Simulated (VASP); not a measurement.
# Quasiparticle energies of MgO (Periclase) in VASP, part 4 of 4

Wanted: how far GW moves the Kohn-Sham levels of MgO (Periclase). The cell is of the rock-salt type, one of the forms listed for this formula. The start is a cell from a database of measured crystal structures.

VASP 6.6.1, plane waves and PAW; the level of theory is named at each step.

So far, quasiparticle gap on the mesh (eV): step 3 (G0W0, bands in the sums 24) 7.09; step 9 (G0W0, bands in the sums 56) 7.22; step 11 (G0W0, bands in the sums 64) 7.25; step 13 (G0W0, bands in the sums 80) 7.27; step 15 (G0W0, bands in the sums 104) 7.30.

The database entry behind the starting cell differs from later determinations by our own check (about 0.1 % long), so it need not match the best structure at ambient conditions.

### 17. G0W0, bands in the sums 128

This step: G0W0 on PBE; plane waves and PAW (Mg_GW, O_GW) (VASP 6.6.1).

The sums now run over 128 bands at the same response cutoff.

INCAR

```
SYSTEM = MgO
PREC = Accurate
ENCUT = 440
ISMEAR = 0
SIGMA = 0.01
LREAL = .FALSE.
GGA = PE
NBANDS = 128
ALGO = EVGW0
NELMGW = 1
ENCUTGW = 200
NOMEGA = 64
PRECFOCK = Fast
NBANDSGW = 16
LWAVE = .FALSE.
LCHARG = .FALSE.
```

POSCAR

```
MgO
1.0
    0.0000000000      2.1085000000      2.1085000000
    2.1085000000      0.0000000000      2.1085000000
    2.1085000000      2.1085000000      0.0000000000
Mg O
1 1
Direct
    0.0000000000      0.0000000000      0.0000000000
    0.5000000000      0.5000000000      0.5000000000
```

KPOINTS

```
Automatic mesh
0
Gamma
4 4 4
0 0 0
```

PAW data sets: Mg_GW and O_GW (PBE family, release 64).

On the command line:

```console
$ mpirun -np 8 vasp_std
```

The log of the run:

```text
[banner, memory and clock lines left out]
running    8 mpi-ranks, on    1 nodes
[...]
[... a notice as in an earlier step ...]

 [... a notice as in an earlier step ...]

 LDA part: xc-table for (Slater+PW92), standard interpolation
 found WAVECAR, reading the header
 POSCAR, INCAR and KPOINTS ok, starting setup
[...]
reading WAVECAR
 the WAVECAR file was read successfully
 initial charge from wavefunction
 available memory per node:     61.34 GB, setting MAXMEM to     62810

 The Fermi energy was updated, please check that it is located mid-gap
 values below the HOMO (VB) or above the LUMO (CB) will cause erroneous energies
 E-fermi :   5.5147

 calculate exact exchange contribution
 the WAVEDER file was read successfully
energies w=
    0.000    0.000    0.644    0.000    1.287    0.000    1.927    0.000
    2.563    0.000    3.193    0.000    3.817    0.000    4.433    0.000
    5.042    0.000    5.643    0.000    6.235    0.000    6.820    0.000
[...]
total number of BLAS operations         58.91 Gflops
NQ=   4    0.2500    0.2500    0.0000,
|.........|.........|.........|.........|.........|.........|.........|.........
 performed        723000 updates of chi_q(r,r)
 total number of BLAS operations         85.79 Gflops
NQ=   5    0.5000    0.2500    0.0000,
|.........|.........|.........|.........|.........|.........|.........|.........
 performed       1032000 updates of chi_q(r,r)
 total number of BLAS operations        120.83 Gflops
NQ=   6   -0.2500    0.2500    0.0000,
|.........|.........|.........|.........|.........|.........|.........|.........
 performed       1300000 updates of chi_q(r,r)
 total number of BLAS operations        154.36 Gflops
NQ=   7    0.5000    0.5000    0.0000,
|.........|.........|.........|.........|.........|.........|.........|.........
 performed       1453000 updates of chi_q(r,r)
 total number of BLAS operations        170.90 Gflops
NQ=   8   -0.2500    0.5000    0.2500,
|.........|.........|.........|.........|.........|.........|.........|.........
 performed       1672000 updates of chi_q(r,r)
 total number of BLAS operations        194.49 Gflops
 resolving degeneracies of screened two electron integrals

 calculate QP shifts <psi_nk| G(iteration)W_0 |psi_nk>: iteration 1
 entering main loop
```

Run time: 4.2 s. Hardware: 8 MPI ranks of Intel Xeon 6975P-C (Granite Rapids), shared host; peak memory 1.1 GiB; 29 s of CPU time.

Parts of OUTCAR (step 17):

```text
 QP shifts <psi_nk| G(iteration)W_0 |psi_nk>: iteration 1
 for sc-GW calculations column KS-energies equals QP-energies in previous step
 and V_xc(KS)=  KS-energies - (<T + V_ion + V_H > + <T+V_H+V_ion>^1  + <V_x>^1)
 k-point   1 :       0.0000    0.0000    0.0000
  band No.  KS-energies  QP-energies   sigma(KS)   V_xc(KS)     V^pw_x(r,r')   Z            occupation Imag(sigma)
      1     -14.0781     -16.2694     -21.3681     -18.1235     -29.9032       0.6754       2.0000       1.1080
      2       3.1730       1.7388     -21.5534     -19.7183     -25.3016       0.7816       2.0000       0.0823
      3       3.1730       1.7388     -21.5534     -19.7183     -25.3016       0.7816       2.0000       0.0823
      4       3.1730       1.7388     -21.5534     -19.7183     -25.3016       0.7816       2.0000       0.0823
      5       7.8564       9.0458     -10.7289     -12.1583      -7.2643       0.8321       0.0000      -0.0504
      6      18.9482      20.1090      -7.6145      -9.0243      -3.0494       0.8234       0.0000      -0.0958
      7      18.9482      20.1090      -7.6145      -9.0243      -3.0494       0.8234       0.0000      -0.0958
      8      18.9482      20.1090      -7.6145      -9.0243      -3.0494       0.8234       0.0000      -0.0958
    ...

[... 1 part as in an earlier step ...]

[... 2 further parts left out ...]
[key lines of the parts left out:]
E-fermi :   5.5147
```

The gap is now 7.307 eV, +12 meV against the GW run before.

### 18. Summary

This step: GW series: G0W0 on PBE; plane waves and PAW (VASP 6.6.1).

No new run; the numbers come from the runs before.

G0W0 on a 4x4x4 mesh; cost is wall time times ranks on a shared host, with the step that makes the empty bands but not the self-consistent start. G0W0 series:

```
bands in the sums  quasiparticle gap (eV)  direct quasiparticle gap (eV)  cost (core minutes)
               24                   7.089                          7.089                 0.48
               32                   7.165                          7.165                 0.48
               40                   7.184                          7.184                 0.48
               56                   7.223                          7.223                 0.53
               64                   7.247                          7.247                 0.59
               80                   7.269                          7.269                 0.59
              104                   7.295                          7.295                 0.64
              128                   7.307                          7.307                 0.72
```

### 19. Results

```
G0W0 on PBE, 128 bands, ENCUTGW 200 eV, NOMEGA 64, mesh 4×4×4 : 4.683 → 7.307 eV
G0W0 on PBE, 24 bands, ENCUTGW 200 eV, NOMEGA 64, mesh 4×4×4  : 4.683 → 7.089 eV
```

G0W0 gives a quasiparticle gap of 7.307 eV on the mesh, 2.62 eV over the PBE gap on the same mesh. The steps of the series move the gap by +76, +19, +39, +24, +22, +26, +12 meV; the last costs 1.1 times the one before. The last step lies within a tolerance of 30 meV, picked for this account, and the last two together move the gap by +38 meV. Response cutoff and mesh weren't varied, so the series can only reach this cutoff's value, and band edges off the mesh aren't seen. On a mesh this coarse the value is a test of cost more than a converged gap. Not tabulated here, as repeats of values shown or as unfit to read for their mesh, reference level or band range: eps2 curves (empty bands); eps1 curves and static values (empty bands); gaps (empty bands).

### Correction: the frequency grid was too coarse

The main run discussed here is shown in an earlier part, not in this one.

One setting of the run of G0W0 on PBE for MgO with 32 bands and a gap of 7.165 eV needs a second look, although the log doesn't warn of it: the frequency grid. The input set NOMEGA = 64 and nothing else about the grid, which reaches 245 eV with a spacing of 0.54 eV near 10 eV. A coarse grid also brings a wide broadening, because the default CSHIFT goes as OMEGAMAX/NOMEGA, and that shifts the quasiparticle levels.

The rerun takes more frequencies, sets the end of the grid's dense part (OMEGAMAX), and fixes CSHIFT so that grid and broadening can be tested one at a time. After a fresh ground state and empty bands, the GW step runs with these changes:

```diff
-NOMEGA = 64
+NOMEGA = 384
+MAXMEM = 1400
+OMEGAMAX = 30
+CSHIFT = 0.2
```

MAXMEM only caps each rank's memory. Started by `mpirun -np 4 vasp_std`, it gives these band edges in OUTCAR:

```text
 k-point   1 :       0.0000    0.0000    0.0000
  band No.  KS-energies  QP-energies   sigma(KS)   V_xc(KS)     V^pw_x(r,r')   Z            occupation Imag(sigma)
    ...
      4       3.1730       2.1586     -21.0208     -19.7183     -25.3016       0.7789       2.0000       0.0415
      5       7.8564       9.2876     -10.4428     -12.1583      -7.2643       0.8343       0.0000      -0.0287
```

All runs of the test:

| run | NOMEGA | OMEGAMAX (eV) | CSHIFT (eV) | spacing near 10 eV (eV) | gap (eV) | wall time |
| --- | --- | --- | --- | --- | --- | --- |
| first run | 64 | default | default | 0.54 | 7.165 | 2.4 s |
| the same again | 64 | default | default | 0.54 | 7.165 | 8 s |
| test | 192 | 30 | 0.4 | 0.30 | 7.138 | 12 s |
| test | 192 | 30 | 0.2 | 0.30 | 7.132 | 12 s |
| rerun | 384 | 30 | 0.2 | 0.15 | 7.129 | 20 s |

Doubling the grid from 192 to 384 points moves the gap by 3 meV. Halving the broadening from 0.4 to 0.2 eV moves it by 6 meV. So the frequency integration is now good to about 0.02 eV. The first run was on 8 MPI ranks of Intel Xeon 6975P-C (Granite Rapids), shared host. The new runs used another build of VASP 6.6.1, on 4 MPI ranks of AMD EPYC (Zen 3) in a virtual machine, shared host.

Each of these GW runs was repeated in this way:

| run | first gap (eV) | rerun (eV) | change (eV) | NOMEGA | last doubling (eV) | wall time, on various hosts |
| --- | --- | --- | --- | --- | --- | --- |
| G0W0 on PBE, 24 bands | 7.089 | 7.078 | -0.011 | 64 → 384 | -0.002 | 2.4 s (8 ranks) → 18 s (4 ranks) |
| G0W0 on PBE, 32 bands | 7.165 | 7.129 | -0.036 | 64 → 384 | -0.003 | 2.4 s (8 ranks) → 20 s (4 ranks) |
| G0W0 on PBE, 40 bands | 7.184 | 7.156 | -0.028 | 64 → 384 | -0.005 | 2.6 s (8 ranks) → 21 s (4 ranks) |
| G0W0 on PBE, 56 bands | 7.223 | 7.210 | -0.012 | 64 → 384 | +0.002 | 2.8 s (8 ranks) → 16 s (4 ranks) |
| G0W0 on PBE, 64 bands | 7.247 | 7.234 | -0.013 | 64 → 384 | -0.001 | 3.2 s (8 ranks) → 19 s (4 ranks) |
| G0W0 on PBE, 80 bands | 7.269 | 7.258 | -0.011 | 64 → 384 | -0.001 | 3.2 s (8 ranks) → 19 s (4 ranks) |
| G0W0 on PBE, 104 bands | 7.295 | 7.283 | -0.013 | 64 → 384 | -0.001 | 3.6 s (8 ranks) → 24 s (4 ranks) |
| G0W0 on PBE, 128 bands (step 17) | 7.307 | 7.296 | -0.011 | 64 → 384 | +0.008 | 4.2 s (8 ranks) → 21 s (4 ranks) |

The coarse grids put every gap too high, by 0.01 to 0.04 eV. The reruns' values replace them. Differences between these gaps change by up to 0.025 eV. Anything else that rests on VASP's first quasiparticle levels still carries the first grid's error. Convergence in the bands, the response cutoff and the k mesh is a separate matter, which this test doesn't settle.

[Lines on the potential files, build, host, timing and source positions are cut from VASP's logs without a mark.]

[Logs are printed without paths, hosts, clocks, repeated set-up lines and the standing remarks that a program may print on its own settings, such as how far it seeks lower states.]

[Hosts, paths, dates, database ids (printed as entryN), source tags and the programs' standing remarks are cut or masked in the printed files.]

[Pressures printed for these runs are not shown converged in the cutoff: they can be off by several GPa and have the wrong sign.]
